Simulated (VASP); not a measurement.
Crystal: TaSi5.

```
CELL_PARAMETERS angstrom
2.98400 0.00000 0.00000
-1.49200 2.58422 0.00000
0.00000 0.00000 15.07904
ATOMIC_POSITIONS crystal
Ta 0.00000 0.00000 0.00000
Si 0.66667 0.33333 0.83495
Si 0.00000 0.00000 0.66732
Si 0.66667 0.33333 0.50000
Si 0.00000 0.00000 0.33268
Si 0.66667 0.33333 0.16505
```

| Property | Result |
| --- | --- |
| Program | VASP 6.6.1 |
| Task | relaxation of cell and atoms |
| Functional | PBE |
| Potentials or basis | VASP PAW PBE potentials, release 64 (Ta_pv, Si) |
| Cutoff | 600 eV |
| k mesh | 6 × 6 × 1 |
| Occupations | gaussian, width 0.1 eV |
| Spin | no spin polarisation |

At the start: pressure -16.0 GPa; volume 19.38 Å³/atom.

Q: How do energy, volume and symmetry change on relaxing?

A: Over 11 steps the energy falls by 260.6 meV/atom and the volume is 15.50 Å³/atom (-20.0 %); space group P-6m2 (No. 187, to 0.05 Å).

Step by step:
```tsv
step	energy change (eV)	largest force (eV/Å)	pressure (GPa)	volume (Å³)
1	0.0000	1.1065	-16.01	116.28
2	-1.3799	0.2303	8.91	86.64
3	-1.5329	0.3144	0.20	92.38
4	-1.5462	0.1784	0.30	92.46
5	-1.5468	0.1687	0.34	92.48
6	-1.5553	0.1324	-0.02	92.96
7	-1.5594	0.0887	-0.46	93.60
8	-1.5607	0.0800	0.36	92.95
9	-1.5608	0.0751	0.21	93.08
10	-1.5624	0.0529	0.15	93.05
11	-1.5638	0.0202	0.05	92.98
```

Final structure:
```yaml
crystal:
  lattice:
    - [2.77671, 0.00000, 0.00000]
    - [-1.38836, 2.40470, 0.00000]
    - [0.00000, 0.00000, 13.92569]
  atoms:
    - { symbol: Ta, position: [0.00000, 0.00000, 0.00000] }
    - { symbol: Si, position: [0.66667, 0.33333, 0.84072] }
    - { symbol: Si, position: [0.00000, 0.00000, 0.67238] }
    - { symbol: Si, position: [0.66667, 0.33333, 0.50000] }
    - { symbol: Si, position: [0.00000, 0.00000, 0.32762] }
    - { symbol: Si, position: [0.66667, 0.33333, 0.15928] }
```

Caveat: the k points lie up to 0.45 Å⁻¹ apart in the final cell; the volume moved by over 15 % at a fixed basis, so the end points are rough.

Run time: the PBE cell relaxation behind this (6 atoms in its input) took 81 s of wall time on one MPI rank of Intel Xeon 6975P-C (Granite Rapids). Launch command: `mpirun -np 1 vasp_std > vasp.out`. The host was shared with other jobs, which can slow a run.

Follow-up:

There is a warning in the output of the VASP run above:

```
Your highest band is occupied at some k-points! Unless you are
performing a calculation for an insulator or semiconductor, without
unoccupied bands, you have included TOO FEW BANDS!! Please increase
the parameter NBANDS in file INCAR to ensure that the highest band
is unoccupied at all k-points. It is always recommended to include
a few unoccupied bands to accelerate the convergence of
molecular-dynamics runs (even for insulators or semiconductors),
since the presence of unoccupied bands improves wavefunction
prediction and helps to suppress 'band-crossings'.
```

With 19 bands the highest one wasn't always empty. A run without an empty band can't tell whether further states should be occupied, and if they should, its results are off.

The run was repeated with this line in the INCAR, and nothing else changed:

```
NBANDS = 27
```

The warning no longer appears.

|  | first run | second run |
| --- | --- | --- |
| relaxed volume per atom (Å³) | 15.50 | 15.52 |
| relaxed length of the first cell vector (Å) | 2.777 | 2.780 |
| relaxed length of the third cell vector (Å) | 13.926 | 13.918 |

Here the values hardly move, which could only be known by checking.

Both runs used VASP 6.6.1, the later one in a build with local bug fixes. The second took 162 s on one core of an Intel Xeon 6975P-C, on a shared host.
